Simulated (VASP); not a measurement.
# SiTeS in VASP: settings compared, part 3 of 3

VASP 6.6.1. Earlier steps stand in the parts before.

## (4) Single point, HSE06

This run uses another cell than the first one.

Contents of POSCAR:

```
SiTeS
1.0
    3.5392659133      0.0000000000      0.0000000000
   -1.7696329567      3.0650941917      0.0000000000
    0.0000000000      0.0000000000     29.4439324216
Si S Te
1 1 1
Direct
    0.0000000000      0.0000000000      0.3106656085
    0.3333333333      0.6666666667      0.3531370916
    0.6666666667      0.3333333333      0.2531943780
```

Contents of INCAR.step1:

```
PREC = Accurate
ENCUT = 400
EDIFF = 1E-5
ISMEAR = -1
SIGMA = 0.02
LREAL = False
LASPH = True
NELM = 120
ALGO = Normal
ISIF = 2
LWAVE = True
LDIPOL = True
IDIPOL = 3
DIPOL = 0.5 0.5 0.306
GGA = PE
NBANDS = 15
GGA_COMPAT = False
NELMDL = -8
```

Contents of INCAR.step2:

```
PREC = Accurate
ENCUT = 400
EDIFF = 1E-6
ISMEAR = -1
SIGMA = 0.02
LREAL = False
LASPH = True
NELM = 120
ALGO = Normal
ISIF = 2
LWAVE = False
LCHARG = True
LDIPOL = True
IDIPOL = 3
DIPOL = 0.5 0.5 0.306
GGA = PE
LHFCALC = True
HFSCREEN = 0.2079
PRECFOCK = Normal
LELF = True
LVHAR = True
LVACPOTAV = True
ISTART = 1
NBANDS = 15
GGA_COMPAT = False
```

Contents of KPOINTS:

```
Automatic mesh
0
Gamma
  6 6 1
```

Potentials or basis: VASP PAW PBE potentials, release 64 (Si, S, Te).

The run is started by

```
$ cat potpaw_PBE.64/Si/POTCAR potpaw_PBE.64/S/POTCAR potpaw_PBE.64/Te/POTCAR > POTCAR
$ cp INCAR.step1 INCAR
$ mpirun -np 1 vasp_std > vasp.out
$ cp INCAR.step2 INCAR
$ mpirun -np 1 vasp_std > vasp.out
```

OUTCAR:

```text
PREC = Accurate
   ENCUT = 400
   EDIFF = 1E-6
   ISMEAR = -1
   LREAL = False
   LASPH = True
   NELM = 120
   ISIF = 2
   GGA = PE
   LHFCALC = True
   HFSCREEN = 0.2079
   PRECFOCK = Normal
   ISTART = 1

 ion  position               nearest neighbor table
   1  0.000  0.000  0.311-   2 2.40   2 2.40   2 2.40   3 2.65   3 2.65   3 2.65
   2  0.333  0.667  0.353-   1 2.40   1 2.40   1 2.40
   3  0.667  0.333  0.253-   1 2.65   1 2.65   1 2.65

  LATTYP: Found a hexagonal cell.
 ALAT       =     3.5392659133
 C/A-ratio  =     8.3192201838

  Lattice vectors:

 A1 = (   3.5392659133,   0.0000000000,   0.0000000000)
 A2 = (  -1.7696329567,   3.0650941917,   0.0000000000)
 A3 = (   0.0000000000,   0.0000000000,  29.4439324216)

Analysis of symmetry for initial positions (statically):
=====================================================================
 Subroutine PRICEL returns:
 Original cell was already a primitive cell.

 Routine SETGRP: Setting up the symmetry group for a
 hexagonal supercell.

 Subroutine GETGRP returns: Found  6 space group operations
 (whereof  6 operations were pure point group operations)
 out of a pool of 24 trial point group operations.

The static configuration has the point symmetry C_3v.

Analysis of symmetry for dynamics (positions and initial velocities):
=====================================================================
 Subroutine PRICEL returns:
 Original cell was already a primitive cell.

 Routine SETGRP: Setting up the symmetry group for a
 hexagonal supercell.

 Subroutine GETGRP returns: Found  6 space group operations
 (whereof  6 operations were pure point group operations)
 out of a pool of 24 trial point group operations.

The dynamic configuration has the point symmetry C_3v.

 Subroutine INISYM returns: Found  6 space group operations
 (whereof  6 operations are pure point group operations),
 and found     1 'primitive' translations

----------------------------------------------------------------------------------------

                                     Primitive cell

  volume of cell :     319.4132

  direct lattice vectors                    reciprocal lattice vectors
     3.539265913  0.000000000  0.000000000     0.282544467  0.163127124  0.000000000
    -1.769632957  3.065094192  0.000000000     0.000000000  0.326254248  0.000000000
     0.000000000  0.000000000 29.443932422     0.000000000  0.000000000  0.033962855

  length of vectors
     3.539265913  3.539265913 29.443932422     0.326254248  0.326254248  0.033962855

  position of ions in fractional coordinates (direct lattice)
     0.000000000  0.000000000  0.310665609
     0.333333333  0.666666667  0.353137092
     0.666666667  0.333333333  0.253194378

  ion indices of the primitive-cell ions
   primitive index   ion index
                 1           1
                 2           2
                 3           3

----------------------------------------------------------------------------------------

 KPOINTS: Automatic mesh

Automatic generation of k-mesh.
[... 40 lines left out ...]
   ISTART =      1    job   : 0-new  1-cont  2-samecut
   ICHARG =      0    charge: 1-file 2-atom 10-const
   ISPIN  =      1    spin polarized calculation?
   LNONCOLLINEAR =      F non collinear calculations
   LSORBIT =      F    spin-orbit coupling
   LASPH  =      T    aspherical Exc in radial PAW
   ENCUT  =  400.0 eV  29.40 Ry    5.42 a.u.   5.77  5.77 48.02*2*pi/ulx,y,z
   NELM   =    120;   NELMIN=  2; NELMDL=  0     # of ELM steps
   EDIFF  = 0.1E-05   stopping-criterion for ELM
   LREAL  =      F    real-space projection
   EDIFFG = 0.1E-04   stopping-criterion for IOM
   NSW    =      0    number of steps for IOM
   IBRION =     -1    ionic relax: 0-MD 1-quasi-New 2-CG
   NFREE  =      0    steps in history (QN), initial steepest desc. (CG)
   ISIF   =      2    stress and relaxation
   ISYM   =      3    0-nonsym 1-usesym 2-fastsym
   POTIM  = 0.5000    time-step for ionic-motion
   TEBEG  =    0.0;   TEEND  =   0.0 temperature during run
   PSTRESS=    0.0 pullay stress
   NELECT =      16.0000    total number of electrons
   NUPDOWN=      -1.0000    fix difference up-down
   EMIN   =  10.00;   EMAX   =-10.00  energy-range for DOS
   EFERMI =   0.00;   METHOD = LEGACY
   ISMEAR =    -1;   SIGMA  =   0.02  broadening in eV -4-tet -1-fermi 0-gaus
   EFERMI_NEDOS =   21; number of points for ismear=-14 and -15
   IALGO  =     38    algorithm
   IMIX   =      1    mixing-type and parameters
     AMIX     =   0.40;   BMIX     =  1.00
     AMIX_MAG =   1.60;   BMIX_MAG =  1.00
  volume/ion in A,a.u.               =     106.47       718.50
  Fermi-wavevector in a.u.,A,eV,Ry     =   0.603481  1.140414  4.955103  0.364190
  Thomas-Fermi vector in A             =   1.656479
   LORBIT       =      0    0 simple, 1 ext, 2 COOP (PROOUT), +10 PAW based schemes
   GGA     = PE    functional components
   LHFCALC =     T    Hartree Fock is set to
   PRECFOCK=normal    Normal, Fast or Accurate (Low or Medium for compatibility)
   ENCUT4O =  -1.0   cutoff for four orbital integrals eV
   NKREDX  =     1    reduce k-point grid by
   NKREDY  =     1    reduce k-point grid by
   NKREDZ  =     1    reduce k-point grid by
   AEXX    =    0.2500 exact exchange contribution
   HFSCREEN=    0.2079 screening length (either q_TF or 0.3 A-1)
   HFSCREENC=   0.2079 screening length for correlation (either q_TF or 0.3 A-1)
   ENCUTFOCK=  -1.0 apply spherical cutoff to Coloumb kernel
   IVDW    =     0    specifies the selected vdW correction
   LEPSILON=     F    determine dielectric tensor
   LRPA    =     F    only Hartree local field effects (RPA)
 non-spin polarized calculation
  energy-cutoff  :      400.00
  volume of cell :      319.41
 maximum number of plane-waves:      5828
 NGX is ok and might be reduce to    24
  NGX = 18; NGY = 18; NGZ =150

 number of electron      15.9999996 magnetization

 dipolmoment           0.000000      0.000000      0.043490 electrons x Angstroem

 Free energy of the ion-electron system (eV)
  ---------------------------------------------------
  ext. energy  EPLUGINS =         0.00000000
  ---------------------------------------------------
  free energy    TOTEN  =       -15.78832098 eV

  energy without entropy =      -15.78531723  energy(sigma->0) =      -15.78681911

 E-fermi :  -2.6488     XC(G=0):  -1.9726

 val. band max:       -2.6809710485   @ k =   0.1667   0.0000   0.0000
 cond. band min:      -2.3341566613   @ k =   0.0000   0.0000   0.0000
 fundamental gap:      0.3468143872
 Fermi energy:        -2.6487822954

 k-point     1 :       0.0000    0.0000    0.0000
  band No.  band energies     occupation
      1     -19.6220      2.00000
      2     -16.8164      2.00000
      3     -10.0776      2.00000
      4      -5.4773      2.00000
      5      -5.4773      2.00000
      6      -5.4479      2.00000
      7      -2.3342      0.00000
      8      -2.3342      0.00000
      9      -1.1730      0.00000
     10       1.2262      0.00000
     11       1.5215      0.00000
     12       1.5215      0.00000
     13       2.0083      0.00000
     14       2.3807      0.00000
[... 95 lines left out ...]
      2     -14.5305      2.00000
      3     -12.6323      2.00000
      4      -9.0234      2.00000
      5      -8.5634      2.00000
      6      -8.3960      2.00000
      7      -5.3779      2.00000
      8      -4.6459      2.00000
      9      -1.4140      0.00000
     10       1.8965      0.00000
     11       2.9989      0.00000
     12       3.2394      0.00000
     13       5.1424      0.00000
     14       5.2563      0.00000
     15       5.7298      0.00000

------------------------ aborting loop because EDIFF is reached ----------------------------------------

  FORCE on cell =-STRESS in cart. coord.  units (eV):
  Direction    XX          YY          ZZ          XY          YZ          ZX
  --------------------------------------------------------------------------------------
  -------------------------------------------------------------------------------------
  Total       -0.9275096     -0.9275096     -0.5730624      0.0000000      0.0000000      0.0000000
  in kB       -4.6523904     -4.6523904     -2.8744827      0.0000000      0.0000000      0.0000000
  external PRESSURE =      -4.0597545 kB  Pullay stress =       0.0000000 kB

 VOLUME and BASIS-vectors are now :
 -----------------------------------------------------------------------------
  energy-cutoff  :      400.00
  volume of cell :      319.41
      direct lattice vectors                 reciprocal lattice vectors
     3.539265913  0.000000000  0.000000000     0.282544467  0.163127124  0.000000000
    -1.769632957  3.065094192  0.000000000     0.000000000  0.326254248  0.000000000
     0.000000000  0.000000000 29.443932422     0.000000000  0.000000000  0.033962855

 POSITION                                       TOTAL-FORCE (eV/Angst)
 -----------------------------------------------------------------------------------
      0.00000      0.00000      9.14722        -0.000000      0.000000      0.115384
     -0.00000      2.04340     10.39774        -0.000000     -0.000000     -0.251890
      1.76963      1.02170      7.45504         0.000000      0.000000      0.136506
 -----------------------------------------------------------------------------------
    total drift:                               -0.000000     -0.000000     -0.000223

  FREE ENERGIE OF THE ION-ELECTRON SYSTEM (eV)
  ---------------------------------------------------
  free  energy   TOTEN  =       -15.7883209804 eV

  energy  without entropy=      -15.7853172316  energy(sigma->0) =      -15.78681911

 vacuum level on the upper side and lower side of the slab         2.789         2.063
```

Wall time 13 min (1 thread of Oxide Virtual Turin-like, shared host); peak memory 0.42 GiB.

What came out:

```yaml
Free_energy: -15.7883 eV
Largest_force: 0.252 eV/Å
Band_gap_on_the_k_mesh: zero (bands 8 and 9 overlap by 0.66 eV)
```

Forces in eV/Å, atoms in the order of the input:
```
Si   0.000  0.000  0.115
S    0.000  0.000 -0.252
Te   0.000  0.000  0.137
```

Caveat: the PAW data sets were made with another functional, which shifts forces and pressure a little; spin-orbit coupling is left out, which moves the levels of the heavy elements.

## (5) Summary

| task | level | cell | k mesh | cutoff (eV) | grid for exact exchange (PRECFOCK) | share of exact exchange | screening parameter | gap on the mesh (eV) | relaxed volume (Å³/atom) |
| --- | --- | --- | --- | --- | --- | --- | --- | --- | --- |
| relaxation of cell and atoms | PBE | relaxed from a = 3.472, b = 3.472, c = 18.000 Å, angles 90.0, 90.0, 120.0°, 3 atoms, atomic positions A | 12 × 12 × 1 | 600 | - | - | - | none | 67.10 |
| relaxation of cell and atoms | PBE | relaxed from a = 3.472, b = 3.472, c = 18.000 Å, angles 90.0, 90.0, 120.0°, 3 atoms, atomic positions A | 12 × 12 × 1 | 500 | - | - | - | none | 64.46 |
| single point | HSE06 | a = 3.539, b = 3.539, c = 29.444 Å, angles 90.0, 90.0, 120.0°, 3 atoms, atomic positions B | 6 × 6 × 1 | 400 | Normal | 0.25 | 0.2079 1/Å | none | - |

Alike in all rows: potentials or basis VASP PAW PBE potentials, release 64 (Si, S, Te); no spin polarisation; smearing fermi-dirac 0.02 eV.

Caveats: spin-orbit coupling is left out, which moves the levels of the heavy elements; the relaxation moved the vacuum too, so the length across it says nothing of the material (at least some runs); the PAW data sets were made with another functional, which shifts forces and pressure a little (at least some runs).

Absolute energies hang on the potentials; compare differences alone.

The gap in the log of VASP goes by the Fermi energy; the results here count the filled bands.

Follow-up:

A setting needs another look in one of the VASP runs behind these results (SiTeS, PBE, 12×12×1 mesh; its input isn't in this part, but step 5 uses its results). ISIF = 3 relaxes the whole cell, including the vector across the vacuum. That length has no physical value to relax to, so the relaxed volume means nothing, and if the vacuum shrinks the periodic images begin to interact. Only the in-plane vectors should relax.

The run was repeated with this line in the INCAR, and nothing else changed:

```
LATTICE_CONSTRAINTS = .TRUE. .TRUE. .FALSE.
```

|  | first run | second run |
| --- | --- | --- |
| length of the vector across the vacuum (Å) | 18.731 | 18.000 |
| relaxed length of the first cell vector (Å) | 3.523 | 3.522 |
| relaxed length of the second cell vector (Å) | 3.523 | 3.522 |

The first run's third vector and volume are artefacts of the relaxation. The in-plane vectors agree to 0.002 Å, so those stand.

Both runs used VASP 6.6.1, the later one in a build with local bug fixes that don't change this comparison. The second took 6.9 min on one core of an Intel Xeon 6975P-C, on a shared host.
